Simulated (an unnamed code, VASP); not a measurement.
# Cross-check of WS2 (Tungstenite) between VASP and the unnamed code, part 2 of 2

Aim: how closely do two programs agree when they are given the same cell, functional and k mesh? The cell is taken from a series of runs on this material, whose earlier steps may have relaxed, scaled, displaced or heated it; both programs get it as it stands.

VASP 6.6.1 and the unnamed code.

So far: Starting point; VASP: G0W0 gap, HSE06.

## (3) the unnamed code: G0W0 gap, HSE06

Level of this step: the unnamed code beside VASP: G0W0 on Kohn-Sham DFT, plane waves, HSE06 (unnamed code).

The unnamed code runs on its default PAW (the set named soft_2) files.

The same cell, functional and mesh now go to the unnamed code, which takes its cutoff from its data sets.

input.yaml

```yaml
crystal:
  lattice:
    - [3.1683863679, 0.0, 0.0]
    - [-1.584193184, 2.7439030836, 0.0]
    - [0.0, 0.0, 12.5173836858]
  atoms:
    - { symbol: W, position: [0.3333333333, 0.6666666667, 0.25] }
    - { symbol: W, position: [0.6666666667, 0.3333333333, 0.75] }
    - { symbol: S, position: [0.3333333333, 0.6666666667, 0.6243116902] }
    - { symbol: S, position: [0.6666666667, 0.3333333333, 0.1243116902] }
    - { symbol: S, position: [0.3333333333, 0.6666666667, 0.8756883098] }
    - { symbol: S, position: [0.6666666667, 0.3333333333, 0.3756883098] }
kpoints:
  mp_grid: { grid: [6, 6, 2] }
hamiltonian:
  xc: hse06
scf:
  occupations: { method: fixed }
gw:
  n_empty_bands: 179
  ecut_chi: 80
  qp_bands: [v2, c2]
  qp_kpoints: band_edges
  screening: { model: contour_deformation }
```

Command:

```sh
$ dft run input.yaml --threads 2 --pin off --max-ram 92160MiB --backend cuda --devices 1 --max-vram 13GiB --events-out ev --progress --plain --runs-dir out
```

Numbers of over 12 decimals in the logs are rounded to 6 here.

What it wrote:

```text
GPUs: using 1 of 1 available (devices: 1).
Engine: dft, x86_64-unknown-linux-gnu
Pseudopotentials: kind: paw
Pseudopotential: W, paw, valence charge 14, recommended cutoff 420 eV (normal), W.paw
Pseudopotential: S, paw, valence charge 6, recommended cutoff 420 eV (normal), S.paw
Functional definition: HSE06
  parameter a = 0.25
  parameter omega = 0.11/bohr
  exchange = pbe_x - a*pbe_x_sr(omega) + a*exact_x_sr(omega)
  correlation = pbe_c
davidson cushion auto → on  (no smearing: the cushion is to keep the highest requested band from converging to the state above it; pin scf.eigensolver.cushion to override)
device memory: the entry about to start is reckoned to put 1.1 GiB on a device that reports 41.6 GiB free (of which the cap on the GPU budget leaves the run 13.0 GiB)
GPU FFT provider: cuFFT
GPU libraries: cuBLAS 13.8.2, cuFFT 12.4.0, cuSOLVER 12.3.4
Crystal: 6 atoms, lattice volume = 108.823 Å³
Basis set: ecut = 420 eV, 2105 PW (Γ)
Bands: 32, of which v1, the nominal top of the filled ones, is band 26 counted from 1 (25 counted from 0)
Symmetry: 24 space group operations
Space group: P63/mmc (ITA 194), of the structure as read, at distance tolerance 4.8e-5 Å
k-points: 14 of 72
Non-local potential: W, projectors of the file, l = 0: 3, l = 1: 2, l = 2: 2, l = 3: 1
Non-local potential: S, projectors of the file, l = 0: 2, l = 1: 2, l = 2: 2
PAW form: soft (Blöchl's): semilocal exchange-correlation on the pseudo side does not see the compensation charge
PAW frozen core: W, regenerated for the run's functional, and the local potential with it (the file was generated under x = pbe(κ = 0.804, μ = 0.219515), c = pbe(β = 0.066725))
PAW frozen core: S, regenerated for the run's functional, and the local potential with it (the file was generated under x = pbe(κ = 0.804, μ = 0.219515), c = pbe(β = 0.066725))
PAW one-centre angular grid: W, 590 points (default); XC on 64 Gauss nodes
PAW one-centre angular grid: S, 110 points (default); XC on 64 Gauss nodes
Initial density: superposition of atomic densities (neutral atoms: chi_scale 0, normalization atom), corrected by the library's trained network
Initial wavefunctions: pseudopotential atomic-orbital guess
GPU buffer pool allocated for 51840 grid points (all kernels)
GPU transforms: local potential and band sums: pruned to the plane-wave sphere, on 24×24×90
Functional: x = pbe(κ = 0.804, μ = 0.219515), c = pbe(β = 0.066725), warm-up for x = pbe(κ = 0.804, μ = 0.219515) + 0.25 (exact − pbe) at short range (hse, ω = 0.207870 Å⁻¹), c = pbe(β = 0.066725); HSE06 as pw.x's `hse` composes it (authors' and Libxc's form: `xc: wpbeh`)
SCF iter   1: F=—  HF=-24382.775613 eV  |F-HF|=—  |Δ(HF+E_count)|=         —  Δρ=5.73e-3  dr2=1.67e-2  ethr=1.77e-3  ⟨swp⟩=6.3  Hψ=1963  notcnv=0
preconditioner: auto → none  [insulator: Δε(μ)=1.035 eV  Ē_g=8.434 eV  n_scr=26 (ndim 8)  ℏωp=21.4 eV  f_vac=0.023]
SCF iter   2: F=—  HF=-24382.783870 eV  |F-HF|=—  |Δ(HF+E_count)|=   8.26e-3  Δρ=3.39e-3  dr2=2.09e-2  ethr=3.21e-5  ⟨swp⟩=4.1  Hψ=1441  notcnv=0
SCF iter   3: F=—  HF=-24382.784876 eV  |F-HF|=—  |Δ(HF+E_count)|=   1.01e-3  Δρ=2.50e-3  dr2=1.42e-2  ethr=3.21e-5  ⟨swp⟩=3.9  Hψ=1211  notcnv=0
SCF iter   4: F=—  HF=-24382.784403 eV  |F-HF|=—  |Δ(HF+E_count)|=   4.73e-4  Δρ=1.02e-3  dr2=1.48e-3  ethr=2.73e-5  ⟨swp⟩=2.4  Hψ=1003  notcnv=0
iter 5 solved again at ethr=2.07e-8 eV; its pass at ethr=2.85e-6 eV (dr2=1.08e-5 eV) is discarded
SCF iter   5: F=-24382.784757 eV  HF=-24382.784739 eV  |F-HF|=1.73e-5  |Δ(HF+E_count)|=   3.36e-4  Δρ=1.72e-4  dr2=1.05e-5  ethr=2.07e-8  ⟨swp⟩=3.5  Hψ=2340  notcnv=0  defer=1
SCF 1 stopped early in 5 iterations: F = -24382.784757 eV  dr2 = 1.05e-5
  greatest PAW one-centre occupation: 0.999 electrons in one spin orbital (limit 2), on the W atom at site 1 (counted from 0), in its partial waves of l = 0
device memory: the entry about to start is reckoned to put 1.4 GiB (of the 1.5 GiB reckoned in all, the device holds 0.1 GiB already) on a device that reports 41.5 GiB free (of which the cap on the GPU budget leaves the run 12.9 GiB)
GPU FFT provider: cuFFT
GPU libraries: cuBLAS 13.8.2, cuFFT 12.4.0, cuSOLVER 12.3.4
Initial density: handed on by an earlier stage of this run
Initial wavefunctions: those handed on with the density
GPU buffer pool allocated for 51840 grid points (all kernels)
GPU transforms: local potential and band sums: pruned to the plane-wave sphere, on 24×24×90
Functional: x = pbe(κ = 0.804, μ = 0.219515) + 0.25 (exact − pbe) at short range (hse, ω = 0.207870 Å⁻¹), c = pbe(β = 0.066725); HSE06 as pw.x's `hse` composes it (authors' and Libxc's form: `xc: wpbeh`)
[...]
Frozen-core exchange: fock
SCF iter   1: F=—  HF=-24386.867117 eV  |F-HF|=—  |Δ(HF+E_count)|=         —  Δρ=4.99e-5  dr2=1.31e-6  ethr=1.76e-7  ⟨swp⟩=3.0  Hψ=1192  notcnv=0
preconditioner: auto → none  [insulator: Δε(μ)=1.583 eV  Ē_g=9.798 eV  n_scr=26 (ndim 8)  ℏωp=21.4 eV  f_vac=0.020]
iter 2 solved again at ethr=1.90e-10 eV; its pass at ethr=2.34e-9 eV (dr2=9.87e-8 eV) is discarded
SCF iter   2: F=—  HF=-24386.867116 eV  |F-HF|=—  |Δ(HF+E_count)|=   5.08e-7  Δρ=1.69e-5  dr2=1.71e-7  ethr=1.90e-10  ⟨swp⟩=2.3  Hψ=2297  notcnv=0
[...]
Exchange-term sweep: 12 of 14 (spin, k) points
Exchange-term sweep: 13 of 14 (spin, k) points
Exchange-term sweep: 14 of 14 (spin, k) points
G₀W₀ screening: q 1/14
[... further progress lines ...]
hybrid SCF converged: 2 outer / 10 inner (+5 warm-up), last move |dexx| = 1.21e-6 eV, tail = 6.80e-8 eV
Stability not checked: this state was not tested for a lower state beside it, because the functional holds exact exchange (a hybrid, or Hartree-Fock), whose exchange loop this test does not read (fock_operator; see scf.lower_state_search)
Free energy (F): -24386.867117 eV
Frozen-core exchange: fock
Harris-Foulkes:  -24386.867117 eV  (|F-HF|=1.57e-8)
Internal energy: -24386.867117 eV  (E = F + TS)
E sigma→0 (E₀):  -24386.867117 eV
Fermi energy:    10.976741 eV
--- Per-component energies (eV) ---
  E_band       = -479.653806
  E_kinetic    = 1327.693674
  E_local      = -3605.084514  (includes V_loc(G=0)·N_el)
  E_nonlocal   = 115.813248
  E_hartree    = 1432.557764
  E_xc         = -737.747357
  E_vxc        = -661.669626  (∫ρ·V_xc dr)
  E_exx        = -126.566360  (= α·E_x^exact, valence–valence)
  E_paw        = -19587.402605  (= ΣΔE_a)
  E_vpaw       = -268.393892  (= ΣTr[D̂ρ^β])
  E_aug_tail   = -0.000123  (compensation charges beyond the density's cutoff)
  E_ewald      = -3199.911773
  E_core_change = -6.219070  (= ΣΔE_core)
  E_smearing   = -0.000000  (= −TS)
  E_closure    = -0.000000  (closes the sum)
  Σ components = -24386.867117   (vs F -24386.867117, Δ=-3.64e-12)
--- Band table (eV; the first three rows and the last of 14) ---
  k-point 0: bands = [... 22 lower, 8.5751, 9.1002, 9.7598, 10.9767, 14.0002, 14.0002, 14.0106]
  k-point 1: bands = [... 22 lower, 8.5501, 8.5501, 10.6200, 10.6200, 13.9908, 13.9908, 13.9908]
  k-point 2: bands = [... 22 lower, 8.3796, 9.2151, 9.6673, 10.1054, 13.1635, 13.6361, 13.8505]
  k-point 13: bands = [... 22 lower, 7.4867, 7.4867, 10.3521, 10.3521, 12.7465, 12.7465, 14.3647]
  guard bands above this table: 3 of the run's 32 bands. The solve was not asked for them (output.publish_guard_bands: true or output.eigenvalues: true publishes all)
--- G₀W₀: contour deformation, 7 samples at zero and on the imaginary axis and 1 off it, 72 q-points, 179 empty bands' worth ---
  eigenvalues of the whole cell's RPA ε∞ on this k-mesh (on a slab, of 1 + 4πα/V) = 4.6957, 11.2859, 11.2859; static W/v taken at q = 0 is 0.091469
  bands read: the sum over 205 bands ends inside a degenerate multiplet in 8 slots, whose members it reads at an even weight; the widest, k=1: bands 205 to 208 (counted from 1) at 1/4 each
  gw.qp_kpoints: band_edges: 10 of 14 stored k-points solved, in 1 pass; an edge of the gap read off the rows below is read off those points alone
    valence top: of the k-points left out ik 6 came nearest to being solved in a further pass, in band 26 (counted from 1, as in the quasiparticle table): it holds the edge there only if its correction is more favourable than any solved in that band by at least 1.653 eV; those differ by 0.079 eV
    conduction bottom: of the k-points left out ik 4 came nearest to being solved in a further pass, in band 27 (counted from 1, as in the quasiparticle table): it holds the edge there only if its correction is more favourable than any solved in that band by at least 0.717 eV; those differ by 0.132 eV
    ik  band        ε_KS         Σx   Σc(E_QP)       V_xc       Z   E_QP_lin       E_QP  E_QP is
     0    25      9.7598   -18.2132     1.1465   -17.2673  0.7789     9.9600     9.9604  root
     0    26     10.9767   -19.4677     0.7946   -18.9283  0.7833    11.2314    11.2319  root
     0    27     14.0002   -13.5762    -3.9596   -17.9035  0.7832    14.3697    14.3679  root
     0    28     14.0002   -13.5762    -3.9596   -17.9035  0.7832    14.3697    14.3679  root
     1    25     10.6200   -19.1426     0.9964   -18.3889  0.7833    10.8623    10.8628  root
     1    26     10.6200   -19.1426     0.9964   -18.3889  0.7833    10.8623    10.8628  root
     1    27     13.9908   -13.5573    -3.9271   -17.8467  0.7823    14.3550    14.3532  root
     1    28     13.9908   -13.5573    -3.9271   -17.8467  0.7823    14.3550    14.3532  root
     2    25      9.6673   -18.8079     1.2475   -17.8093  0.7775     9.9156     9.9162  root
     2    26     10.1054   -19.1749     1.1152   -18.3234  0.7805    10.3684    10.3691  root
     2    27     13.1635   -13.0109    -3.6358   -16.9243  0.7858    13.4420    13.4410  root
     2    28     13.6361   -13.9250    -3.6898   -17.9528  0.7773    13.9756    13.9740  root
     3    25     10.0097   -19.1749     1.2092   -18.2297  0.7801    10.2731    10.2738  root
     3    26     10.0097   -19.1749     1.2092   -18.2297  0.7801    10.2731    10.2738  root
     3    27     13.4592   -13.3821    -3.7325   -17.4134  0.7825    13.7591    13.7580  root
     3    28     13.4592   -13.3821    -3.7325   -17.4134  0.7825    13.7591    13.7580  root
     8    25      9.3276   -19.4145     1.4155   -18.2937  0.7745     9.6213     9.6224  root
     8    26      9.3483   -19.4387     1.3901   -18.3465  0.7743     9.6452     9.6462  root
     8    27     12.5604   -12.7391    -3.4823   -16.4880  0.7921    12.8276    12.8269  root
     8    28     13.4115   -13.9630    -3.8317   -18.1240  0.7802    13.7422    13.7408  root
     9    25      9.3432   -19.4351     1.4023   -18.3292  0.7744     9.6386     9.6396  root
     9    26      9.3432   -19.4351     1.4023   -18.3292  0.7744     9.6386     9.6396  root
     9    27     12.9617   -13.2718    -3.6300   -17.1987  0.7880    13.2596    13.2586  root
     9    28     12.9617   -13.2718    -3.6300   -17.1987  0.7880    13.2596    13.2586  root
[...]
12    25     10.2660   -18.5647     0.7478   -18.0248  0.7852    10.4736    10.4739  root
    12    26     10.4536   -18.9908     0.6960   -18.5283  0.7851    10.6867    10.6871  root
    12    27     12.7464   -15.5834    -3.5120   -19.4941  0.7837    13.1468    13.1451  root
    12    28     12.7464   -15.5834    -3.5120   -19.4941  0.7837    13.1468    13.1451  root
    13    25     10.3521   -18.7396     0.7193   -18.2390  0.7853    10.5705    10.5709  root
    13    26     10.3521   -18.7396     0.7193   -18.2390  0.7853    10.5705    10.5709  root
    13    27     12.7465   -15.5870    -3.5120   -19.4977  0.7837    13.1469    13.1453  root
    13    28     12.7465   -15.5870    -3.5120   -19.4977  0.7837    13.1469    13.1453  root
```

Elapsed: 64 s, on 1 × NVIDIA H100 80GB HBM3 (shared by up to 6 runs) with 2 threads of AMD EPYC 7R13 (Zen 3), shared host; peak memory 1.7 GiB.

## (4) Differences

Known differences besides the potentials themselves: exact exchange at q = 0 is treated differently, which shows on coarse meshes; VASP keeps PBE cores, the unnamed code makes them for the functional; fixed occupations in the unnamed code, narrow Gaussian smearing in VASP; the cutoff is 420 eV in the unnamed code and 340 eV in VASP; the unnamed code integrates over frequency by contour deformation, VASP on a grid of NOMEGA points; the unnamed code's G0W0 levels solve the quasiparticle equation, VASP's are linearised. Total energies have different zeros and are not compared.

The two programs side by side:

```
                   quantity  unnamed  VASP  difference
  G0W0 gap on the mesh (eV)    1.60  1.68       -0.09
Kohn-Sham gap under it (eV)    1.58  1.60       -0.02
```

VASP's log warns that its frequency grid doesn't suit quasiparticle energies on this mesh.

## (5) Results

- difference in G0W0 gap on the mesh (G0W0 gap, HSE06): -0.088 eV

**Reading.** The difference in G0W0 gap on the mesh is -0.088 eV (G0W0 gap, HSE06). How closely two codes agree says nothing of how well the functional describes the real material.

## Rerun on a finer frequency grid

The input and log of the run discussed here aren't shown above.

The log of VASP's G0W0 run holds a warning that should have been acted on:

```text
 -----------------------------------------------------------------------------
|                                                                             |
|           W    W    AA    RRRRR   N    N  II  N    N   GGGG   !!!           |
|           W    W   A  A   R    R  NN   N  II  NN   N  G    G  !!!           |
|           W    W  A    A  R    R  N N  N  II  N N  N  G       !!!           |
|           W WW W  AAAAAA  RRRRR   N  N N  II  N  N N  G  GGG   !            |
|           WW  WW  A    A  R   R   N   NN  II  N   NN  G    G                |
|           W    W  A    A  R    R  N    N  II  N    N   GGGG   !!!           |
|                                                                             |
|     Automatic setting of frequency mesh for GW failed. Frequency mesh       |
|     properly not suitable for determining QP energies. Consider             |
|     increasing number of kpoints.                                           |
|                                                                             |
 -----------------------------------------------------------------------------
```

NOMEGA = 64 has to cover frequencies up to 245 eV, and near 10 eV its points are 0.76 eV apart. Its first step, 0.86 eV, is too large beside a starting gap of 1.60 eV. The warning suggests more k points, but the grid itself can be refined on the same mesh. Unless CSHIFT is set, fewer frequencies also mean a wider broadening of the response, and a wide broadening shifts the quasiparticle levels.

The cure is more frequencies, with the end of the grid's dense part (OMEGAMAX) set by hand. CSHIFT is fixed as well, or the broadening would change with every grid. After a fresh ground state and empty bands, the GW step runs with these changes:

```diff
-NOMEGA = 64
+NOMEGA = 384
+MAXMEM = 1400
+OMEGAMAX = 30
+CSHIFT = 0.2
```

MAXMEM only caps each rank's memory. Started by `mpirun -np 16 vasp_std`, it gives these band edges in OUTCAR:

```text
 k-point   1 :       0.0000    0.0000    0.0000
  band No.  KS-energies  QP-energies   sigma(KS)   V_xc(KS)     V^pw_x(r,r')   Z            occupation Imag(sigma)
    ...
     26       7.1437       7.4396     -15.0630     -15.4391     -15.9793       0.7867       2.0000       0.0156
    ...
 k-point   5 :       0.1667    0.1667    0.0000
  band No.  KS-energies  QP-energies   sigma(KS)   V_xc(KS)     V^pw_x(r,r')   Z            occupation Imag(sigma)
    ...
     27       8.7484       9.0325     -13.1441     -13.5012      -9.7596       0.7955       0.0000      -0.0315
```

The series that tests it:

| run | NOMEGA | OMEGAMAX (eV) | CSHIFT (eV) | spacing near 10 eV (eV) | grid warning | gap (eV) |
| --- | --- | --- | --- | --- | --- | --- |
| first run | 64 | default | default | 0.76 | yes | 1.683 |
| the same again | 64 | default | default | 0.76 | yes | 1.683 |
| test | 192 | 30 | 0.4 | 0.30 | no | 1.604 |
| test | 192 | 30 | 0.2 | 0.30 | no | 1.595 |
| rerun | 384 | 30 | 0.2 | 0.15 | no | 1.593 |

Doubling the grid from 192 to 384 points moves the gap by 2 meV, and the warning is gone. Halving the broadening from 0.4 to 0.2 eV moves it by 8 meV. So the frequency integration is now good to about 0.02 eV. Differences are taken before rounding. The first run was on 8 MPI ranks of Intel Xeon Platinum 8375C at 2.90GHz (Ice Lake), shared host. The new runs used another build of VASP 6.6.1, on 16 MPI ranks of AMD EPYC (Zen 5) in a virtual machine, shared host.

The quasiparticle gap on this mesh is 1.59 eV, not 1.68 eV: the first grid put it 0.09 eV (6 %) too high. The GW correction to the starting gap is -0.01 eV in place of +0.08 eV. Anything else that rests on VASP's first quasiparticle levels still carries the first grid's error. The reruns keep the bands, response cutoff and k mesh of the first, so they say nothing about convergence in those.

Beside the unnamed code, whose run is unchanged:

| quantity (eV) | unnamed code | VASP, first | VASP, rerun | difference, first | difference, rerun |
| --- | --- | --- | --- | --- | --- |
| G0W0 gap | 1.60 | 1.68 | 1.59 | -0.09 | 0.00 |

The two programs' G0W0 gaps were 0.09 eV apart, and now agree to 0.01 eV. Most of the first difference came from VASP's frequency grid.

[Lines on the potential files, build, host, timing and source positions are cut from VASP's logs without a mark.]

[Logs are printed without paths, hosts, clocks, repeated set-up lines and the standing remarks that a program may print on its own settings, such as how far it seeks lower states.]

[Hosts, paths, dates, database ids (printed as entryN), source tags and the programs' standing remarks are cut or masked in the printed files.]

[VASP runs that did not converge can be left out without a line of their own.]
